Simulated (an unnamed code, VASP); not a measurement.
**SnTe2: VASP beside the unnamed code**

Aim: how closely do two programs agree when they are given the same cell, functional and k mesh? The cell is taken from a series of runs on this material, whose earlier steps may have relaxed, scaled, displaced or heated it; both programs get it as it stands.

Program: the unnamed code. Level of theory: plane waves, with VASP 6.6.1 beside it; PBE. Results are calculated unless marked as measured.

## Step 1: The structure

The cell holds 3 atoms: 1 Sn and 2 Te. Its edges and angles: a = 3.802 Å, b = 3.946 Å, c = 32.411 Å, α = 90.0°, β = 90.0°, γ = 118.8°. Vacuum lies along c.

## Step 2: unnamed code: zone-centre phonons, PBE

The unnamed code runs on its PAW soft_1 files.

Second derivatives magnify differences that forces hide, and they need a tight electronic threshold.

Contents of input.yaml:

```yaml
crystal:
  lattice:
    - [3.8021824467, 0.0, 0.0]
    - [-1.9010912234, 3.4574259182, 0.0]
    - [0.0, 0.0, 32.41096548]
  atoms:
    - { symbol: Sn, position: [0.3394139958, 0.6788279916, 0.3085375537] }
    - { symbol: Te, position: [0.6636263354, 0.3272526708, 0.3731902121] }
    - { symbol: Te, position: [0.6636263354, 0.3272526708, 0.2438848953] }
  periodic: [true, true, false]
kpoints:
  mp_grid: { grid: [12, 12, 1] }
hamiltonian:
  xc: pbe
  pseudopotentials: { kind: paw, paw: { folder: soft_1 } }
scf:
  occupations: { method: methfessel_paxton, width: 0.2 }
output:
  eigenvalues: true
phonons:
  method: dfpt
```

Launch:

```bash
$ dft run input.yaml --threads 4 --pin off --max-ram 16384MiB --backend cpu --events-out ev --progress --plain --runs-dir out
```

Numbers of over 12 decimals in the logs are rounded to 6 here.

The log of the run:

```text
Warning: crystal.symmetry: narrowed to the stabiliser of the run's FFT grids — unitary ops 4 → 2. A phonons.method: dfpt run fills in the rows of the dynamical matrix that it does not solve by its symmetry operations, which is exact only for operations that map its FFT grids onto themselves: filled in by any other, the frequencies could depend on the order in which like atoms are typed, or, by more than the grids' own error, on where the crystal sits among the grids' points. Excluded: 2 operations. The run can therefore solve more perturbations, solve them on more k-points, or both, and cost more. [rest of the remark cut]
Engine: dft, aarch64-unknown-linux-gnu
Pseudopotentials: kind: paw
Pseudopotential: Sn, paw, valence charge 14, recommended cutoff 420 eV (normal), soft_1/Sn.paw
Pseudopotential: Te, paw, valence charge 16, recommended cutoff 420 eV (normal), soft_1/Te.paw
Functional definition: PBE
  parameter kappa = 0.804
  parameter beta = 0.066725
  exchange = pbe_x(kappa = kappa, mu = beta*pi^2/3)
  correlation = pbe_c(beta = beta)
Crystal: 3 atoms, lattice volume = 426.067 Å³
Basis set: ecut = 420 eV, 8405 PW (Γ), exchange–correlation on 54×54×450 points (8 copies of the dense FFT grid, shifted against one another)
Bands: 28, of which v1, the nominal top of the filled ones, is band 23 counted from 1 (22 counted from 0)
Symmetry: 4 space group operations
k-points: 43 of 144 (irreducible under 2 space group operations, time reversal used)
Non-local potential: Sn, projectors of the file, l = 0: 2, l = 1: 2, l = 2: 2, l = 3: 1
Non-local potential: Te, projectors of the file, l = 0: 2, l = 1: 2, l = 2: 2, l = 3: 1
PAW form: soft (Blöchl's): semilocal exchange-correlation on the pseudo side does not see the compensation charge
PAW one-centre angular grid: Sn, 590 points (default); XC on 64 Gauss nodes
PAW one-centre angular grid: Te, 590 points (default); XC on 64 Gauss nodes
Initial density: superposition of atomic densities (neutral atoms: chi_scale 0, normalization atom)
Initial wavefunctions: pseudopotential atomic-orbital guess
Functional: x = pbe(κ = 0.804, μ = 0.219515), c = pbe(β = 0.066725)
iter 1 solved again at ethr=5.28e-4 eV; its pass at ethr=3.10e-3 eV (dr2=2.43e-1 eV) is discarded
SCF iter   1: F=—  HF=-19984.109314 eV  |F-HF|=—  |Δ(HF+E_count)|=         —  Δρ=6.37e-3  dr2=2.44e-1  ethr=5.28e-4  ⟨swp⟩=2.0  Hψ=10238  notcnv=0
preconditioner: auto → LDOS  [metal: Δε(μ)=0.076 eV  Ē_g=7.999 eV  σ=0.200 eV  W_gap=0.32  n_scr=28 (ndim 8)  ℏωp=7.2 eV  f_vac=0.738  D(μ)=2.55/eV (n_scr^D=10)  β→1.0]
SCF iter   2: F=—  HF=-19984.056486 eV  |F-HF|=—  |Δ(HF+E_count)|=   5.28e-2  S|Δr|=    0.00e0  Δρ=2.26e-3  dr2=3.37e-2  ethr=5.28e-4  ⟨swp⟩=3.6  Hψ=2526  notcnv=0
SCF iter   3: F=—  HF=-19984.059658 eV  |F-HF|=—  |Δ(HF+E_count)|=   3.17e-3  S|Δr|=    0.00e0  Δρ=1.18e-3  dr2=1.05e-2  ethr=7.33e-5  ⟨swp⟩=2.8  Hψ=2558  notcnv=0
SCF iter   4: F=—  HF=-19984.056073 eV  |F-HF|=—  |Δ(HF+E_count)|=   3.59e-3  S|Δr|=    0.00e0  Δρ=2.52e-4  dr2=3.72e-4  ethr=2.27e-5  ⟨swp⟩=3.0  Hψ=2599  notcnv=0  defer=7
SCF iter   5: F=—  HF=-19984.056027 eV  |F-HF|=—  |Δ(HF+E_count)|=   4.59e-5  S|Δr|=    0.00e0  Δρ=4.40e-5  dr2=7.62e-6  ethr=8.08e-7  ⟨swp⟩=3.4  Hψ=2734  notcnv=0  defer=7
SCF iter   6: F=—  HF=-19984.056028 eV  |F-HF|=—  |Δ(HF+E_count)|=   8.71e-7  S|Δr|=    0.00e0  Δρ=1.39e-5  dr2=1.23e-6  ethr=1.66e-8  ⟨swp⟩=3.5  Hψ=2645  notcnv=0  defer=7
SCF iter   7: F=—  HF=-19984.056020 eV  |F-HF|=—  |Δ(HF+E_count)|=   7.20e-6  S|Δr|=    0.00e0  Δρ=3.15e-6  dr2=3.56e-8  ethr=2.68e-9  ⟨swp⟩=2.7  Hψ=1931  notcnv=0  defer=7
SCF iter   8: F=—  HF=-19984.056021 eV  |F-HF|=—  |Δ(HF+E_count)|=   1.45e-7  S|Δr|=    0.00e0  Δρ=1.19e-6  dr2=6.58e-9  ethr=7.74e-11  ⟨swp⟩=3.3  Hψ=2301  notcnv=0  defer=7
SCF iter   9: F=—  HF=-19984.056021 eV  |F-HF|=—  |Δ(HF+E_count)|=   5.30e-9  S|Δr|=    0.00e0  Δρ=2.74e-7  dr2=2.30e-10  ethr=1.43e-11  ⟨swp⟩=2.8  Hψ=1980  notcnv=0  defer=6
SCF iter  10: F=—  HF=-19984.056021 eV  |F-HF|=—  |Δ(HF+E_count)|=   3.72e-9  S|Δr|=    0.00e0  Δρ=8.24e-8  dr2=4.01e-11  ethr=1.00e-12  ⟨swp⟩=3.3  Hψ=2449  notcnv=0  defer=5
SCF iter  11: F=-19984.056021 eV  HF=-19984.056021 eV  |F-HF|=2.18e-11  |Δ(HF+E_count)|=  2.62e-10  S|Δr|=    0.00e0  Δρ=2.12e-8  dr2=1.81e-12  ethr=1.00e-12  ⟨swp⟩=15.1  Hψ=8712  notcnv=0
SCF 1 converged in 11 iterations: F = -19984.056021 eV  dr2 = 1.81e-12
  greatest PAW one-centre occupation: 0.998 electrons in one spin orbital (limit 2), on the Te atom at site 2 (counted from 0), in its partial waves of l = 2
DFPT response loops at Γ: preconditioner auto → none (partly filled bands, converged f_vac=0.741); β = 0.50; Broyden in place of MSR1
SCF converged after 11 iterations
Stability not checked: this state was not tested for a lower state beside it, because cold or Methfessel-Paxton smearing, or corrected tetrahedra, fill the levels in a way that the test cannot read (fill_not_monotonic; see scf.lower_state_search)
Free energy (F): -19984.056021 eV
Harris-Foulkes:  -19984.056021 eV  (|F-HF|=2.18e-11)
Internal energy: -19984.058767 eV  (E = F + TS)
E sigma→0 (E₀):  -19984.056707 eV
Entropy (-TS):   0.002746 eV (0.915 meV/atom)
Fermi energy:    -5.230119 eV
--- Per-component energies (eV) ---
  E_band       = -1252.676148
  E_kinetic    = 508.534708
  E_local      = -91837.408496  (includes V_loc(G=0)·N_el)
  E_nonlocal   = 275.145353
  E_hartree    = 45596.762840
  E_xc         = -369.011948
  E_vxc        = -281.488803  (∫ρ·V_xc dr)
  E_paw        = -13709.287026  (= ΣΔE_a)
  E_vpaw       = -1110.985108  (= ΣTr[D̂ρ^β])
  E_aug_tail   = 0.000465  (compensation charges beyond the density's cutoff)
  E_ewald      = 39551.205337
  E_smearing   = 0.002746  (= −TS)
  E_closure    = -0.000000  (closes the sum)
  Σ components = -19984.056021   (vs F -19984.056021, Δ=0.00e0)
--- Band table (eV; the first three rows and the last of 43) ---
  k-point 0: bands = [... 19 lower, -5.0411, -4.5754, -4.5153, -4.4194, -4.0892, -1.4213 (-1.4213°), -1.3101 (-1.3101°), -1.1449, ... 1 higher]
  k-point 1: bands = [... 19 lower, -5.8507, -4.9412, -4.7227, -4.1648, -4.0951, -1.7107 (-1.7107°), -1.0394 (-1.0394°), -0.9864, ... 1 higher]
  k-point 2: bands = [... 19 lower, -6.9803, -5.9312, -5.0674, -4.3584, -4.0024, -2.2369, -0.8586 (-0.8586°), -0.5819, ... 1 higher]
  k-point 42: bands = [... 19 lower, -8.3300, -8.1730, -6.7318, -5.8526, -5.2186, -3.2861, -1.2259, -1.1194, ... 1 higher]
  ° read free of the cell's end (the report's vacuum.weakly_bound_levels)
--- Phonons (Γ-DFPT): 9 representative perturbations + reference, on 43 of 144 k-points (Σ response iterations 39) ---
  ASR residual: 1.886e-4 → 0.000e0 eV/Å²; symmetrization residual: 3.562e-5 eV/Å²
  The last average, over the group as it would stand without the narrowing to the FFT grids, took up to 9.096e-6 eV/Å² of the zone centre's force constants
  ASR residual per site (eV/Å²): 1.89e-4 2.89e-5 2.20e-5
  Γ frequencies (cm⁻¹): 0.00 0.00 0.00 44.31 49.30 84.39 84.57 93.02 93.28
  non-analytic LO–TO correction: not included (Born effective charges unavailable; polar crystals: no LO–TO splitting at Γ)
```

Elapsed: 2.8 min, on 4 threads of Arm Neoverse V1, shared host; peak memory 1.9 GiB.

The column dr2 measures how far the density is from self-consistency, as an energy; F and HF (Harris–Foulkes) agree once it is small.

(Continued in part 2 of 2.)

[Lines on the potential files, build, host, timing and source positions are cut from VASP's logs without a mark.]

[Logs are printed without paths, hosts, clocks, repeated set-up lines and the standing remarks that a program may print on its own settings, such as how far it seeks lower states.]

[Hosts, paths, dates, database ids (printed as entryN), source tags and the programs' standing remarks are cut or masked in the printed files.]

[VASP runs that did not converge can be left out without a line of their own.]
